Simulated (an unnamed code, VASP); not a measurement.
## Cross-check of SnO2 between VASP and the unnamed code

Aim: how closely do two programs agree when they are given the same cell, functional and k mesh? The cell is taken from a series of runs on this material, whose earlier steps may have relaxed, scaled, displaced or heated it; both programs get it as it stands.

Program: the unnamed code. Level of theory: plane waves, with VASP 6.6.1 beside it; PBE. Results are calculated unless marked as measured.

**1. The starting structure**

The cell holds 3 atoms: 1 Sn and 2 O. Its edges and angles: a = 3.195 Å, b = 3.195 Å, c = 28.308 Å, α = 90.0°, β = 90.0°, γ = 120.0°. Vacuum lies along c.

As a file:

```cif
data_structure
_symmetry_space_group_name_H-M 'P 1'
_symmetry_Int_Tables_number 1
_cell_length_a 3.1950
_cell_length_b 3.1950
_cell_length_c 28.3080
_cell_angle_alpha 90.000
_cell_angle_beta 90.000
_cell_angle_gamma 120.000
_cell_volume 250.25
loop_
_atom_site_label
_atom_site_type_symbol
_atom_site_fract_x
_atom_site_fract_y
_atom_site_fract_z
_atom_site_occupancy
Sn1 Sn 0.00000 0.00000 0.35326 1
O2 O 0.33333 0.66667 0.38950 1
O3 O 0.66667 0.33333 0.31701 1
```

**2. VASP: zone-centre phonons, PBE, pair 1**

Second derivatives magnify differences that forces hide, and they need a tight electronic threshold.

Lines of VASP's logs that name or quote its potential files are left out.

The input, INCAR:

```
SYSTEM = SnO2
PREC = Accurate
ENCUT = 600
EDIFF = 1E-08
NELM = 120
ISMEAR = 0
SIGMA = 0.01
LREAL = .FALSE.
ALGO = Normal
GGA = PE
NBANDS = 19
LORBIT = 11
LWAVE = .FALSE.
LCHARG = .FALSE.
ISIF = 2
LDIPOL = .TRUE.
IDIPOL = 3
DIPOL = 0.5 0.5 0.353
LVHAR = .TRUE.
IBRION = 8
LASPH = .TRUE.
GGA_COMPAT = .FALSE.
EFERMI = MIDGAP
NELMDL = -8
KPAR = 2
```

The input, POSCAR:

```
SnO2
1.0
    3.1950042412      0.0000000000      0.0000000000
   -1.5975021206      2.7669548380      0.0000000000
    0.0000000000      0.0000000000     28.3080000000
Sn O
1 2
Direct
    0.0000000000      0.0000000000      0.3532570298
    0.3333333333      0.6666666667      0.3895014421
    0.6666666667      0.3333333333      0.3170126175
```

The input, KPOINTS:

```
Automatic mesh
0
Gamma
9 9 1
0 0 0
```

PAW data sets: Sn_d and O (PBE family, release 64).

Command:

```
mpirun -np 2 vasp_std
```

Numbers of over 12 decimals in the logs are rounded to 6 here.

Output:

```text
[banner, memory and clock lines left out]
running    2 mpi-ranks, on    1 nodes
 distrk:  each k-point on    1 cores,    2 groups
 distr:  one band on    1 cores,    1 groups

 POSCAR found type information on POSCAR SnO
 POSCAR found :  2 types and       3 ions
 LDA part: xc-table for (Slater+PW92), standard interpolation
 POSCAR, INCAR and KPOINTS ok, starting setup
 FFT: planning ... GRIDC
 FFT: planning ... GRID_SOFT
 FFT: planning ... GRID
 WAVECAR not read
 entering main loop
       N       E                     dE             d eps       ncg     rms          rms(c)
DAV:   1     0.251375956565E+03    0.25138E+03   -0.12396E+04   512   0.124E+03
DAV:   2     0.173461092739E+02   -0.23403E+03   -0.22642E+03   618   0.284E+02
DAV:   3    -0.203190386704E+02   -0.37665E+02   -0.37553E+02   625   0.134E+02
DAV:   4    -0.211399484194E+02   -0.82091E+00   -0.82050E+00   637   0.230E+01
DAV:   5    -0.211471549200E+02   -0.72065E-02   -0.72060E-02   616   0.236E+00
DAV:   6    -0.211474317549E+02   -0.27683E-03   -0.27683E-03   651   0.384E-01
DAV:   7    -0.211474399823E+02   -0.82275E-05   -0.82275E-05   658   0.494E-02
DAV:   8    -0.211474400688E+02   -0.86444E-07   -0.86348E-07   654   0.576E-03    0.108E+01
DAV:   9    -0.181882921598E+02    0.29591E+01   -0.13864E+01   703   0.599E+01    0.451E+00
DAV:  10    -0.181958653552E+02   -0.75732E-02   -0.76075E-01   465   0.686E+00    0.226E+00
DAV:  11    -0.181761048112E+02    0.19761E-01   -0.74636E-02   561   0.292E+00    0.740E-01
DAV:  12    -0.181732418555E+02    0.28630E-02   -0.13304E-02   710   0.188E+00    0.998E-02
DAV:  13    -0.181737803741E+02   -0.53852E-03   -0.20000E-03   556   0.408E-01    0.386E-02
DAV:  14    -0.181738268219E+02   -0.46448E-04   -0.12364E-04   678   0.112E-01    0.165E-02
[...]
DAV:  20    -0.181741015554E+02   -0.15251E-04   -0.37641E-07   559   0.333E-03    0.991E-04
DAV:  21    -0.181741099572E+02   -0.84018E-05   -0.44618E-07   586   0.453E-03    0.440E-04
DAV:  22    -0.181741113678E+02   -0.14106E-05   -0.18677E-08   560   0.139E-03    0.178E-04
DAV:  23    -0.181741125491E+02   -0.11813E-05   -0.99956E-09   460   0.601E-04    0.726E-05
DAV:  24    -0.181741130677E+02   -0.51862E-06   -0.51995E-09   459   0.366E-04    0.269E-05
DAV:  25    -0.181741131732E+02   -0.10552E-06   -0.66407E-10   481   0.147E-04    0.127E-05
DAV:  26    -0.181741131937E+02   -0.20465E-07    0.61271E-11   541   0.731E-05    0.118E-05
DAV:  27    -0.181741132002E+02   -0.64870E-08    0.78988E-11   405   0.667E-05
   1 F= -.18174113E+02 E0= -.18174113E+02  d E =0.000000E+00
 Linear response reoptimize wavefunctions to high precision
DAV:   1    -0.181741132069E+02   -0.67644E-08    0.11473E-10   415   0.434E-05
DAV:   2    -0.181741132068E+02    0.81855E-10    0.99981E-11   527   0.160E-05
 Linear response DOF=           4
 Linear response progress:
  Degree of freedom:   1/  4
       N       E                     dE             d eps       ncg     rms          rms(c)
RMM:   1    -0.199092088205E+00   -0.19909E+00    0.20263E+00  1217   0.179E+01
RMM:   2    -0.205784767246E+00   -0.66927E-02   -0.19232E-02  1734   0.114E+00    0.943E-02
RMM:   3    -0.205513437068E+00    0.27133E-03   -0.14834E-03  1779   0.276E-01    0.531E-02
RMM:   4    -0.205102736492E+00    0.41070E-03   -0.15462E-04  1862   0.941E-02    0.281E-02
RMM:   5    -0.204929772882E+00    0.17296E-03   -0.32794E-05  1854   0.422E-02    0.657E-03
RMM:   6    -0.204917700263E+00    0.12073E-04   -0.47662E-06  2027   0.156E-02    0.195E-03
RMM:   7    -0.204927277211E+00   -0.95769E-05   -0.10994E-06  2035   0.543E-03    0.403E-04
RMM:   8    -0.204927969921E+00   -0.69271E-06   -0.33172E-07  2074   0.205E-03    0.102E-04
RMM:   9    -0.204928479731E+00   -0.50981E-06   -0.20539E-07  2040   0.908E-04    0.382E-05
RMM:  10    -0.204928604830E+00   -0.12510E-06    0.77777E-09  2120   0.449E-04    0.866E-06
RMM:  11    -0.204928597743E+00    0.70872E-08    0.27346E-07  2102   0.256E-04    0.265E-06
RMM:  12    -0.204928586048E+00    0.11695E-07    0.23165E-07  2076   0.166E-04    0.250E-06
RMM:  13    -0.204928576070E+00    0.99777E-08    0.16189E-07  2047   0.123E-04    0.134E-06
RMM:  14    -0.204928574493E+00    0.15768E-08    0.12119E-07  1987   0.966E-05    0.505E-07
RMM:  15    -0.204928576646E+00   -0.21524E-08    0.72772E-08  1879   0.806E-05    0.268E-07
 first order change of Fermi-energy   0.78314E-04
 force on displaced ion       1 direction 1 : -14.652   0.000   0.000
 Linear response progress:
  Degree of freedom:   2/  4
       N       E                     dE             d eps       ncg     rms          rms(c)
RMM:   1    -0.240992735901E+00   -0.24099E+00    0.24301E+00   646   0.192E+01
RMM:   2    -0.245381191272E+00   -0.43885E-02   -0.31675E-02   898   0.141E+00    0.345E-01
RMM:   3    -0.234966638656E+00    0.10415E-01   -0.22174E-02   877   0.859E-01    0.349E-01
RMM:   4    -0.231839569469E+00    0.31271E-02   -0.37384E-03   903   0.375E-01    0.149E-01
RMM:   5    -0.228803400279E+00    0.30362E-02   -0.71689E-03   938   0.469E-01    0.513E-02
RMM:   6    -0.228994998714E+00   -0.19160E-03   -0.95339E-04   958   0.125E-01    0.500E-02
RMM:   7    -0.228966535986E+00    0.28463E-04   -0.35234E-04   908   0.942E-02    0.102E-02
RMM:   8    -0.229069194135E+00   -0.10266E-03   -0.53294E-05   954   0.299E-02    0.448E-03
RMM:   9    -0.229167552561E+00   -0.98358E-04   -0.33110E-05   926   0.176E-02    0.367E-03
RMM:  10    -0.229219489336E+00   -0.51937E-04   -0.28817E-05   896   0.118E-02    0.105E-03
RMM:  11    -0.229230226067E+00   -0.10737E-04   -0.82502E-06   943   0.555E-03    0.984E-04
RMM:  12    -0.229222614215E+00    0.76119E-05   -0.51453E-06   920   0.332E-03    0.272E-04
RMM:  13    -0.229217706706E+00    0.49075E-05   -0.20796E-06   961   0.126E-03    0.197E-04
RMM:  14    -0.229208401275E+00    0.93054E-05   -0.10817E-06   935   0.973E-04    0.130E-04
[...]
RMM:  18    -0.229200425153E+00    0.26851E-06   -0.21145E-08   939   0.128E-04    0.142E-05
RMM:  19    -0.229200346959E+00    0.78195E-07   -0.46805E-08   918   0.101E-04    0.188E-06
RMM:  20    -0.229200335405E+00    0.11554E-07   -0.44644E-08   962   0.636E-05    0.191E-06
RMM:  21    -0.229200359172E+00   -0.23767E-07   -0.23012E-08   905   0.555E-05    0.366E-07
RMM:  22    -0.229200390457E+00   -0.31285E-07    0.61635E-09   914   0.518E-05    0.503E-07
RMM:  23    -0.229200436736E+00   -0.46279E-07   -0.67098E-09   881   0.517E-05    0.187E-07
RMM:  24    -0.229200451990E+00   -0.15255E-07    0.12599E-08   905   0.506E-05    0.168E-07
RMM:  25    -0.229200458041E+00   -0.60504E-08   -0.10130E-08   877   0.502E-05    0.875E-08
 first order change of Fermi-energy   0.28238E+00
 force on displaced ion       1 direction 3 :  -0.000   0.000 -20.972
 Linear response progress:
  Degree of freedom:   3/  4
       N       E                     dE             d eps       ncg     rms          rms(c)
RMM:   1    -0.370424934217E+00   -0.37042E+00    0.23781E-01  3361   0.406E+00
RMM:   2    -0.355484996569E+00    0.14940E-01   -0.10806E-02  2637   0.112E+00    0.156E-01
RMM:   3    -0.357493392999E+00   -0.20084E-02   -0.15652E-03  2808   0.302E-01    0.840E-02
RMM:   4    -0.359149483312E+00   -0.16561E-02   -0.49001E-04  2710   0.161E-01    0.177E-02
RMM:   5    -0.359171486644E+00   -0.22003E-04   -0.40421E-05  3078   0.416E-02    0.861E-03
RMM:   6    -0.359068796138E+00    0.10269E-03   -0.79212E-06  3135   0.176E-02    0.177E-03
RMM:   7    -0.359099383431E+00   -0.30587E-04   -0.81094E-07  3166   0.522E-03    0.870E-04
RMM:   8    -0.359090321529E+00    0.90619E-05   -0.26134E-07  3218   0.208E-03    0.158E-04
RMM:   9    -0.359090513687E+00   -0.19216E-06   -0.41614E-07  3375   0.670E-04    0.863E-05
RMM:  10    -0.359091528258E+00   -0.10146E-05    0.34184E-07  3274   0.288E-04    0.126E-05
RMM:  11    -0.359091555869E+00   -0.27611E-07    0.14679E-07  3417   0.136E-04    0.451E-06
RMM:  12    -0.359091600521E+00   -0.44652E-07    0.21179E-08  3299   0.942E-05    0.234E-06
RMM:  13    -0.359091585018E+00    0.15503E-07   -0.33591E-08  3321   0.788E-05    0.535E-07
RMM:  14    -0.359091586850E+00   -0.18321E-08    0.51561E-08  2956   0.750E-05    0.350E-07
 first order change of Fermi-energy  -0.11546E-03
 force on displaced ion       2 direction 1 :  -9.252  -0.000   0.000
 Linear response progress:
  Degree of freedom:   4/  4
       N       E                     dE             d eps       ncg     rms          rms(c)
RMM:   1    -0.409690922925E+00   -0.40969E+00    0.22808E-01  1026   0.439E+00
RMM:   2    -0.387721368131E+00    0.21970E-01   -0.20860E-02   879   0.110E+00    0.263E-01
RMM:   3    -0.388181184920E+00   -0.45982E-03   -0.65593E-03   841   0.470E-01    0.141E-01
RMM:   4    -0.388197158891E+00   -0.15974E-04   -0.77362E-04   859   0.194E-01    0.531E-02
RMM:   5    -0.388829285878E+00   -0.63213E-03   -0.14500E-04   872   0.814E-02    0.168E-02
RMM:   6    -0.388996648059E+00   -0.16736E-03   -0.16808E-05   927   0.282E-02    0.650E-03
RMM:   7    -0.388959497057E+00    0.37151E-04   -0.31480E-06   860   0.117E-02    0.230E-03
RMM:   8    -0.388970025262E+00   -0.10528E-04   -0.72862E-07   919   0.494E-03    0.115E-03
RMM:   9    -0.388992138907E+00   -0.22114E-04   -0.17121E-06   879   0.455E-03    0.626E-04
RMM:  10    -0.388996685991E+00   -0.45471E-05   -0.31627E-07   944   0.185E-03    0.413E-04
RMM:  11    -0.388996626303E+00    0.59688E-07   -0.38457E-07   885   0.178E-03    0.177E-04
RMM:  12    -0.388994718239E+00    0.19081E-05    0.64265E-07   960   0.715E-04    0.139E-04
RMM:  13    -0.388990343908E+00    0.43743E-05    0.45062E-07   906   0.730E-04    0.570E-05
RMM:  14    -0.388987848412E+00    0.24955E-05    0.52956E-07   922   0.368E-04    0.397E-05
RMM:  15    -0.388986072531E+00    0.17759E-05    0.30081E-07   902   0.238E-04    0.193E-05
RMM:  16    -0.388984759950E+00    0.13126E-05    0.40402E-08   893   0.197E-04    0.108E-05
RMM:  17    -0.388984234366E+00    0.52558E-06   -0.49411E-08   953   0.135E-04    0.629E-06
RMM:  18    -0.388983978669E+00    0.25570E-06    0.32672E-09   938   0.122E-04    0.305E-06
RMM:  19    -0.388984016543E+00   -0.37874E-07    0.49612E-08   967   0.981E-05    0.172E-06
RMM:  20    -0.388984078028E+00   -0.61485E-07   -0.88918E-09   929   0.941E-05    0.125E-06
RMM:  21    -0.388984134078E+00   -0.56050E-07    0.16944E-08   962   0.775E-05    0.549E-07
RMM:  22    -0.388984170935E+00   -0.36858E-07    0.77526E-09   928   0.741E-05    0.358E-07
RMM:  23    -0.388984193018E+00   -0.22082E-07   -0.90653E-09   896   0.726E-05    0.133E-07
RMM:  24    -0.388984199176E+00   -0.61580E-08   -0.12632E-10   833   0.720E-05    0.122E-07
 first order change of Fermi-energy  -0.17486E+01
 force on displaced ion       2 direction 3 :   0.000   0.000 -14.999
 Linear response finished
```

OUTCAR, selected parts (step 2):

```text
ion  position               nearest neighbor table
   1  0.000  0.000  0.353-   2 2.11   3 2.11   2 2.11   3 2.11   3 2.11   2 2.11
   2  0.333  0.667  0.390-   1 2.11   1 2.11   1 2.11
   3  0.667  0.333  0.317-   1 2.11   1 2.11   1 2.11

  LATTYP: Found a hexagonal cell.
 ALAT       =     3.1950042412
 C/A-ratio  =     8.8600821354

 Subroutine GETGRP returns: Found 12 space group operations
 (whereof  6 operations were pure point group operations)

The static configuration has the point symmetry C_3v.
 The point group associated with its full space group is D_3d.

 Found     12 irreducible k-points:

   k-points           NKPTS =     12   k-points in BZ     NKDIM =     12   number of bands    NBANDS=     19

   dimension x,y,z NGX =    28 NGY =   28 NGZ =  240
   dimension x,y,z NGXF=    56 NGYF=   56 NGZF=  480

   ENCUT  =  600.0 eV  44.10 Ry    6.64 a.u.   6.38  6.38 56.54*2*pi/ulx,y,z

   NELECT =      26.0000    total number of electrons

 k-points in reciprocal lattice and weights: Automatic mesh
   0.00000000  0.00000000  0.00000000       0.012
   0.11111111 -0.00000000  0.00000000       0.074
   0.22222222  0.00000000  0.00000000       0.074
   0.33333333 -0.00000000  0.00000000       0.074
   0.44444444  0.00000000  0.00000000       0.074
   0.11111111  0.11111111  0.00000000       0.074
   0.22222222  0.11111111  0.00000000       0.148
   0.33333333  0.11111111  0.00000000       0.148
   0.44444444  0.11111111  0.00000000       0.074
   0.22222222  0.22222222  0.00000000       0.074
   0.33333333  0.22222222  0.00000000       0.148
   0.33333333  0.33333333  0.00000000       0.025

 dipolmoment           0.000000      0.000000      0.000000 electrons x Angstroem

 average (electrostatic) potential at core
       1-111.4580       2 -79.7526       3 -79.7526

  Total        1.1185938      1.1185938      0.0325924     -0.0000000     -0.0000000      0.0000000
  in kB        7.1614388      7.1614388      0.2086624     -0.0000000     -0.0000000      0.0000000
  external PRESSURE =       4.8438467 kB  Pullay stress =       0.0000000 kB

  energy-cutoff  :      600.00
  volume of cell :      250.25
      direct lattice vectors                 reciprocal lattice vectors
     3.195004241  0.000000000  0.000000000     0.312988630  0.180704070  0.000000000
    -1.597502121  2.766954838  0.000000000     0.000000000  0.361408139  0.000000000
     0.000000000  0.000000000 28.308000000     0.000000000  0.000000000  0.035325703

 POSITION                                       TOTAL-FORCE (eV/Angst)
 -----------------------------------------------------------------------------------
      0.00000      0.00000     10.00000         0.000000     -0.000000      0.000000
     -0.00000      1.84464     11.02601         0.000000      0.000000      0.057958
      1.59750      0.92232      8.97399        -0.000000     -0.000000     -0.057958
 -----------------------------------------------------------------------------------
    total drift:                                0.000000     -0.000000      0.000081

 Eigenvectors and eigenvalues of the dynamical matrix
 ----------------------------------------------------

   1 f  =   17.058827 THz   107.183771 2PiTHz  569.021221 cm-1    70.549608 meV
             X         Y         Z           dx          dy          dz
      0.000000  0.000000 10.000000     0.000000    0.000000   -0.391600
     -0.000000  1.844637 11.026007     0.000000   -0.000000    0.650634
      1.597502  0.922318  8.973993    -0.000000    0.000000    0.650634

   2 f  =   14.563441 THz    91.504798 2PiTHz  485.784099 cm-1    60.229525 meV
             X         Y         Z           dx          dy          dz
      0.000000  0.000000 10.000000     0.000000    0.000000    0.000000
     -0.000000  1.844637 11.026007     0.000000   -0.000000    0.707107
      1.597502  0.922318  8.973993    -0.000000    0.000000   -0.707107

   3 f  =   13.079845 THz    82.183093 2PiTHz  436.296682 cm-1    54.093870 meV
             X         Y         Z           dx          dy          dz
      0.000000  0.000000 10.000000     0.000000   -0.000000    0.000000
     -0.000000  1.844637 11.026007     0.707107   -0.000000   -0.000000
      1.597502  0.922318  8.973993    -0.707107    0.000000    0.000000

   4 f  =   13.079845 THz    82.183093 2PiTHz  436.296682 cm-1    54.093870 meV
             X         Y         Z           dx          dy          dz
      0.000000  0.000000 10.000000     0.000000   -0.000000   -0.000000
     -0.000000  1.844637 11.026007    -0.000000   -0.707107   -0.000000
      1.597502  0.922318  8.973993     0.000000    0.707107    0.000000

   5 f  =   11.905704 THz    74.805746 2PiTHz  397.131544 cm-1    49.238014 meV
             X         Y         Z           dx          dy          dz
      0.000000  0.000000 10.000000    -0.461315   -0.000001   -0.000000
     -0.000000  1.844637 11.026007     0.627371    0.000001    0.000000
      1.597502  0.922318  8.973993     0.627371    0.000001   -0.000000

   6 f  =   11.905704 THz    74.805746 2PiTHz  397.131544 cm-1    49.238014 meV
             X         Y         Z           dx          dy          dz
      0.000000  0.000000 10.000000     0.000001   -0.461315    0.000000
     -0.000000  1.844637 11.026007    -0.000001    0.627371   -0.000000
      1.597502  0.922318  8.973993    -0.000001    0.627371   -0.000000

   7 f/i=    0.007034 THz     0.044194 2PiTHz    0.234617 cm-1     0.029089 meV
             X         Y         Z           dx          dy          dz
      0.000000  0.000000 10.000000    -0.195783    0.865366    0.000000
     -0.000000  1.844637 11.026007    -0.071981    0.318158    0.000000
      1.597502  0.922318  8.973993    -0.071981    0.318158    0.000000

   8 f/i=    0.007034 THz     0.044194 2PiTHz    0.234617 cm-1     0.029089 meV
             X         Y         Z           dx          dy          dz
      0.000000  0.000000 10.000000     0.865366    0.195783   -0.000000
     -0.000000  1.844637 11.026007     0.318158    0.071981   -0.000000
      1.597502  0.922318  8.973993     0.318158    0.071981   -0.000000

   9 f/i=    1.307825 THz     8.217307 2PiTHz   43.624348 cm-1     5.408727 meV
             X         Y         Z           dx          dy          dz
      0.000000  0.000000 10.000000    -0.000000   -0.000000   -0.920135
     -0.000000  1.844637 11.026007    -0.000000   -0.000000   -0.276903
      1.597502  0.922318  8.973993    -0.000000   -0.000000   -0.276903

 ELASTIC MODULI CONTR FROM IONIC RELAXATION (kBar)
 Direction    XX          YY          ZZ          XY          YZ          ZX
 --------------------------------------------------------------------------------
 XX        -164.4312   -161.2726   -210.1363      0.0000     15.8034     -0.0000
 YY        -161.2726   -164.4312   -210.1363      0.0000    -15.8034     -0.0000
 ZZ        -210.1363   -210.1363   -271.1498      0.0000     -0.0000     -0.0000
 XY           0.0000      0.0000      0.0000     -1.5793      0.0000     14.9459
 YZ          15.8034    -15.8034     -0.0000      0.0000   -158.1396     -0.0000
 ZX          -0.0000     -0.0000     -0.0000     14.9459     -0.0000   -141.4448
 --------------------------------------------------------------------------------

 vacuum level on the upper side and lower side of the slab         1.999         1.999
```

The gap is read on the k-mesh alone, so it is an upper bound where the band edges lie off the mesh. Energies printed during the response cycles are not total energies of the cell.

**Going back: the dipole correction in a response run**

The input of VASP's phonon run in step 2 combines linear response (IBRION = 8) with the dipole correction (LDIPOL). VASP doesn't warn of that, but in this version the combination can spoil the modes that move atoms along the normal. The modes show it: a free slab can be moved in any direction at no cost, so three of them must be zero, yet only two lie within 10 cm⁻¹ of zero.

The rerun leaves the dipole correction out. Changes to INCAR:

```diff
-LDIPOL = .TRUE.
-IDIPOL = 3
-DIPOL = 0.5 0.5 0.353
-LVHAR = .TRUE.
-KPAR = 2
+KPAR = 4
```

KPAR shares the k points among the ranks. Before and after:

| run | LDIPOL |
| --- | --- |
| first run | on |
| rerun | off |
| finite displacements | on |

The modes in cm⁻¹, with imaginary ones negative and each column sorted, so that a row need not be the same vibration throughout:

| no. | first run | rerun | finite displacements |
| --- | --- | --- | --- |
| 1 | -43.6 | -0.2 | -0.1 |
| 2 | -0.2 | -0.2 | -0.1 |
| 3 | -0.2 | -0.1 | 0.0 |
| 4 | 397.1 | 397.1 | 397.0 |
| 5 | 397.1 | 397.1 | 397.0 |
| 6 | 436.3 | 436.3 | 435.7 |
| 7 | 436.3 | 436.3 | 435.7 |
| 8 | 485.8 | 483.9 | 483.6 |
| 9 | 569.0 | 535.6 | 539.9 |

Finite displacements (IBRION = 6) are an independent check, and do work with the dipole correction. Row by row, the rerun and that check differ by at most 4.4 cm⁻¹. Differences are taken before rounding. The first run was on 2 MPI ranks of Intel Xeon Platinum 8259CL at 2.50GHz (Skylake/Cascade Lake), shared host. The new runs used another build of VASP 6.6.1, on 4 MPI ranks of AMD EPYC (Zen 4) in a virtual machine, shared host.

Row by row, the first run and the rerun differ most at no. 1 (-43.6 against -0.2 cm⁻¹) and no. 9 (569.0 against 535.6 cm⁻¹). The new values replace the first ones. The other numbers above are still those of the first settings.

(Continued in part 2 of 3.)

[Lines on the potential files, build, host, timing and source positions are cut from VASP's logs without a mark.]

[Logs are printed without paths, hosts, clocks, repeated set-up lines and the standing remarks that a program may print on its own settings, such as how far it seeks lower states.]

[Hosts, paths, dates, database ids (printed as entryN), source tags and the programs' standing remarks are cut or masked in the printed files.]

[VASP runs that did not converge can be left out without a line of their own.]
